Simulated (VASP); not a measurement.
# C in VASP: vibrations by perturbation theory with PBE

Aim: the vibrations by perturbation theory of C with PBE.

All numbers are computed with VASP 6.6.1; they aren't measurements. Logs are shortened: lines on timing, memory, paths and dates and some standing lists are left out, and cuts for length are marked.

## (1) The cell of the first run

The cell holds a sheet with vacuum, 2 atoms: a = 2.466 Å, b = 2.466 Å, c = 23.907 Å, α = 90.00°, β = 90.00°, γ = 120.00°.

## (2) Vibrations by perturbation theory, PBE

The input, INCAR:

```
SYSTEM = C
PREC = Accurate
ENCUT = 520
EDIFF = 1E-8
ISMEAR = -1
SIGMA = 0.15
LREAL = .FALSE.
LASPH = .TRUE.
NELM = 60
ALGO = Normal
ISIF = 2
LWAVE = .FALSE.
LCHARG = .FALSE.
LDIPOL = .TRUE.
IDIPOL = 3
DIPOL = 0.5 0.5 0.314
GGA = PE
NBANDS = 11
IBRION = 8
NSW = 1
```

The input, KPOINTS:

```
regular mesh
0
G
  24 24 1
  0 0 0
```

The input, POSCAR:

```
C
1.0
    2.4664957372     -0.0000002899      0.0000000000
   -1.2332476176      2.1360481117      0.0000000000
    0.0000000000      0.0000000000     23.9071048000
C
2
Direct
    0.3333333333      0.6666666667      0.3137142729
    0.6666666667      0.3333333333      0.3137142729
```

Potentials or basis: VASP PAW PBE potentials, release 64 (C).

Launch:

```
$ cat potpaw_PBE.64/C/POTCAR > POTCAR
$ mpirun -np 1 vasp_std > vasp.out
```

OUTCAR:

```text
SYSTEM = C
   PREC = Accurate
   ENCUT = 520
   EDIFF = 1E-8
   ISMEAR = -1
   LREAL = .FALSE.
   LASPH = .TRUE.
   NELM = 60
   ISIF = 2
   GGA = PE
   IBRION = 8
   NSW = 1

 ion  position               nearest neighbor table
   1  0.333  0.667  0.314-   2 1.42   2 1.42   2 1.42
   2  0.667  0.333  0.314-   1 1.42   1 1.42   1 1.42

  LATTYP: Found a hexagonal cell.
 ALAT       =     2.4664957372
 C/A-ratio  =     9.6927411791

  Lattice vectors:

 A1 = (   2.4664957372,  -0.0000002899,   0.0000000000)
 A2 = (  -1.2332476176,   2.1360481117,   0.0000000000)
 A3 = (   0.0000000000,   0.0000000000,  23.9071048000)

Analysis of symmetry for initial positions (statically):
=====================================================================
 Subroutine PRICEL returns:
 Original cell was already a primitive cell.

 Routine SETGRP: Setting up the symmetry group for a
 hexagonal supercell.

 Subroutine GETGRP returns: Found 24 space group operations
 (whereof 12 operations were pure point group operations)
 out of a pool of 24 trial point group operations.

The static configuration has the point symmetry C_6v.
 The point group associated with its full space group is D_6h.

Analysis of symmetry for dynamics (positions and initial velocities):
=====================================================================
 Subroutine PRICEL returns:
 Original cell was already a primitive cell.

 Routine SETGRP: Setting up the symmetry group for a
 hexagonal supercell.

 Subroutine GETGRP returns: Found 24 space group operations
 (whereof 12 operations were pure point group operations)
 out of a pool of 24 trial point group operations.

The dynamic configuration has the point symmetry C_6v.
 The point group associated with its full space group is D_6h.

 Subroutine INISYM returns: Found 24 space group operations
 (whereof 12 operations are pure point group operations),
 and found     1 'primitive' translations

----------------------------------------------------------------------------------------

                                     Primitive cell

  volume of cell :     125.9559

  direct lattice vectors                    reciprocal lattice vectors
     2.466495737 -0.000000290  0.000000000     0.405433528  0.234077093  0.000000000
    -1.233247618  2.136048112  0.000000000     0.000000055  0.468154281  0.000000000
     0.000000000  0.000000000 23.907104800     0.000000000  0.000000000  0.041828570

  length of vectors
     2.466495737  2.466495737 23.907104800     0.468154281  0.468154281  0.041828570

  position of ions in fractional coordinates (direct lattice)
     0.333333333  0.666666667  0.313714273
     0.666666667  0.333333333  0.313714273

  ion indices of the primitive-cell ions
   primitive index   ion index
                 1           1
                 2           2

----------------------------------------------------------------------------------------

 KPOINTS: regular mesh

Automatic generation of k-mesh.
 Grid dimensions read from file:
 generate k-points for:   24   24    1

 Generating k-lattice:

  Cartesian coordinates                     Fractional coordinates (reciprocal lattice)
     0.016893064  0.009753212  0.000000000     0.041666667  0.000000000  0.000000000
     0.000000002  0.019506428  0.000000000     0.000000000  0.041666667  0.000000000
     0.000000000  0.000000000  0.041828570     0.000000000  0.000000000  1.000000000

  Length of vectors
     0.019506428  0.019506428  0.041828570

[... 97 lines left out ...]

 Free energy of the ion-electron system (eV)
  ---------------------------------------------------
  ext. energy  EPLUGINS =         0.00000000
  ---------------------------------------------------
  free energy    TOTEN  =       -18.45261614 eV

  energy without entropy =      -18.45026794  energy(sigma->0) =      -18.45144204

 E-fermi :  -2.9928     XC(G=0):  -1.8040

 val. band max:       -3.6654703559   @ k =   0.3333   0.2917   0.0000
 cond. band min:      -2.9903175000   @ k =   0.3333   0.3333   0.0000
 fundamental gap:      0.6751528559
 Fermi energy:        -2.9928260057

 k-point     1 :       0.0000    0.0000    0.0000
  band No.  band energies     occupation
      1     -22.5079      2.00000
      2     -10.6034      2.00000
      3      -6.0367      2.00000
      4      -6.0367      2.00000
      5       0.2752      0.00000
      6       1.0559      0.00000
      7       1.3648      0.00000
      8       1.9370      0.00000
      9       2.2635      0.00000
     10       3.3781      0.00000
     11       3.8222      0.00000
[... 309 lines left out ...]
 k-point    24 :       0.4583    0.0417    0.0000
  band No.  band energies     occupation
      1     -17.4086      2.00000
      2     -16.0193      2.00000
      3      -9.5383      2.00000
      4      -5.3786      2.00000
      5      -1.2393      0.00002
      6       4.5604      0.00000
      7       7.6039      0.00000
      8       8.4532      0.00000
      9       8.8823      0.00000
     10       8.9655      0.00000
     11       9.4224      0.00000

 [... further k-points ...]

------------------------ aborting loop because EDIFF is reached ----------------------------------------

 vacuum level on the upper side and lower side of the slab       (xc-potential included)        -0.017        -0.017

  FORCE on cell =-STRESS in cart. coord.  units (eV):
  Direction    XX          YY          ZZ          XY          YZ          ZX
  --------------------------------------------------------------------------------------
  -------------------------------------------------------------------------------------
  Total        0.0770918      0.0770918     -0.0105134     -0.0000000     -0.0000000      0.0000000
  in kB        0.9806193      0.9806193     -0.1337314     -0.0000000     -0.0000000      0.0000000
  external PRESSURE =       0.6091690 kB  Pullay stress =       0.0000000 kB

 VOLUME and BASIS-vectors are now :
 -----------------------------------------------------------------------------
  energy-cutoff  :      520.00
  volume of cell :      125.96
      direct lattice vectors                 reciprocal lattice vectors
     2.466495737 -0.000000290  0.000000000     0.405433528  0.234077093  0.000000000
    -1.233247618  2.136048112  0.000000000     0.000000055  0.468154281  0.000000000
     0.000000000  0.000000000 23.907104800     0.000000000  0.000000000  0.041828570

 POSITION                                       TOTAL-FORCE (eV/Angst)
 -----------------------------------------------------------------------------------
      0.00000      1.42403      7.50000         0.000000     -0.000000     -0.000000
      1.23325      0.71202      7.50000        -0.000000      0.000000      0.000000
 -----------------------------------------------------------------------------------
    total drift:                                0.000000      0.000000      0.000003

  FREE ENERGIE OF THE ION-ELECTRON SYSTEM (eV)
  ---------------------------------------------------
  free  energy   TOTEN  =       -18.4526161385 eV

  energy  without entropy=      -18.4502679393  energy(sigma->0) =      -18.45144204

[... ionic steps 2 to 3 ...]

--------------------------------------- Ionic step        4  -------------------------------------------

------------------------ aborting loop because EDIFF is reached ----------------------------------------

[... ionic steps 5 to 5 ...]

--------------------------------------- Ionic step        6  -------------------------------------------

 Free energy of the ion-electron system (eV)
  ---------------------------------------------------
  ---------------------------------------------------
  free energy    TOTEN  =        -0.14130173 eV

  energy without entropy =       -0.14130173

------------------------ aborting loop because EDIFF is reached ----------------------------------------

 INTERNAL STRAIN TENSOR  FOR ION    1  DIRECTION 3   (eV/Angst):
 -----------------------------------------------------------------------------
     0.00634  0.00000 -0.00000
     0.00000  0.00634  0.00000
    -0.00000  0.00000  0.00785

 INTERNAL STRAIN TENSOR FOR ION    2 for displacements in x,y,z  (eV/Angst):
          X           Y           Z          XY          YZ          ZX
  --------------------------------------------------------------------------------
  x     0.00000    -0.00000    -0.00000    10.99022     0.00000     0.00000
  y    10.99022   -10.99022    -0.00000    -0.00000     0.00000     0.00000
  z    -0.00000     0.00000     0.00000    -0.00000     0.00000    -0.00000

 SECOND DERIVATIVES (NOT SYMMETRIZED)
 ------------------------------------
               1X          1Y          1Z          2X          2Y          2Z
  1X   -53.414065    0.000000    0.000000   53.414065   -0.000000    0.000000
  1Y     0.000000  -53.414065    0.000000   -0.000000   53.414065    0.000000
  1Z     0.000000   -0.000000  -16.745513   -0.000000    0.000000   16.745513
  2X    53.414065   -0.000000    0.000000  -53.414065    0.000000    0.000000
  2Y    -0.000000   53.414065    0.000000    0.000000  -53.414065    0.000000
  2Z    -0.000000    0.000000   16.745513    0.000000   -0.000000  -16.745513

 Eigenvectors and eigenvalues of the dynamical matrix
 ----------------------------------------------------

   1 f  =   46.623401 THz   292.943470 2PiTHz 1555.189269 cm-1   192.818808 meV
             X         Y         Z           dx          dy          dz
      0.000000  1.424032  7.500000    -0.462898    0.534533   -0.000000
      1.233248  0.712016  7.500000     0.462898   -0.534533    0.000000
[... 16 lines left out ...]
   5 f  =    0.000000 THz     0.000001 2PiTHz    0.000005 cm-1     0.000001 meV
             X         Y         Z           dx          dy          dz
      0.000000  1.424032  7.500000     0.000000   -0.000000   -0.707107
      1.233248  0.712016  7.500000    -0.000000    0.000000   -0.707107

   6 f/i=    0.000000 THz     0.000002 2PiTHz    0.000009 cm-1     0.000001 meV
             X         Y         Z           dx          dy          dz
      0.000000  1.424032  7.500000    -0.700953    0.093083   -0.000000
      1.233248  0.712016  7.500000    -0.700953    0.093083    0.000000

--------------------------------------------------------------------------------------------------------

 ELASTIC MODULI CONTR FROM IONIC RELAXATION (kBar)
 Direction    XX          YY          ZZ          XY          YZ          ZX
 --------------------------------------------------------------------------------
 XX         -28.7640     28.7640      0.0000      0.0000      0.0000     -0.0000
 YY          28.7640    -28.7640     -0.0000      0.0000     -0.0000      0.0000
 ZZ           0.0000     -0.0000     -0.0000      0.0000     -0.0000      0.0000
 XY           0.0000      0.0000      0.0000    -28.7640      0.0000      0.0000
 YZ           0.0000     -0.0000     -0.0000      0.0000     -0.0000      0.0000
 ZX          -0.0000      0.0000      0.0000      0.0000      0.0000     -0.0000
 --------------------------------------------------------------------------------

 vacuum level on the upper side and lower side of the slab         1.238         1.237
```

Run time: 5.4 min. Hardware: 1 thread of Intel Xeon 6975P-C (Granite Rapids), shared host; peak memory 0.84 GiB.

Results:

```yaml
Highest_phonon_frequency_at_Γ: 1555 cm⁻¹
```

Phonon frequencies in cm⁻¹ (negative: imaginary):
```
              q point          frequencies
(0.000, 0.000, 0.000)  0 0 0 871 1555 1555
```

A closer look at the VASP input:

There is a fault in the input of the VASP run above. The input combines linear response with the dipole correction (LDIPOL). VASP 6.6.1 accepts that, but its response along the slab's normal is then wrong, which can show as a false mode. The response step should run without the correction, or use finite differences.

The run was repeated with LDIPOL, IDIPOL and DIPOL removed from the response step, and nothing else changed.

|  | first run | second run |
| --- | --- | --- |
| lowest mode of the calculated cell (cm⁻¹) | 0 | 0 |
| highest mode of the calculated cell (cm⁻¹) | 1555 | 1555 |

Here the values hardly move, which could only be known by checking.

Both runs used VASP 6.6.1, the later one in a build with local bug fixes that don't change this comparison. The second took 294 s on one core of an Intel Xeon 6975P-C, on a shared host.
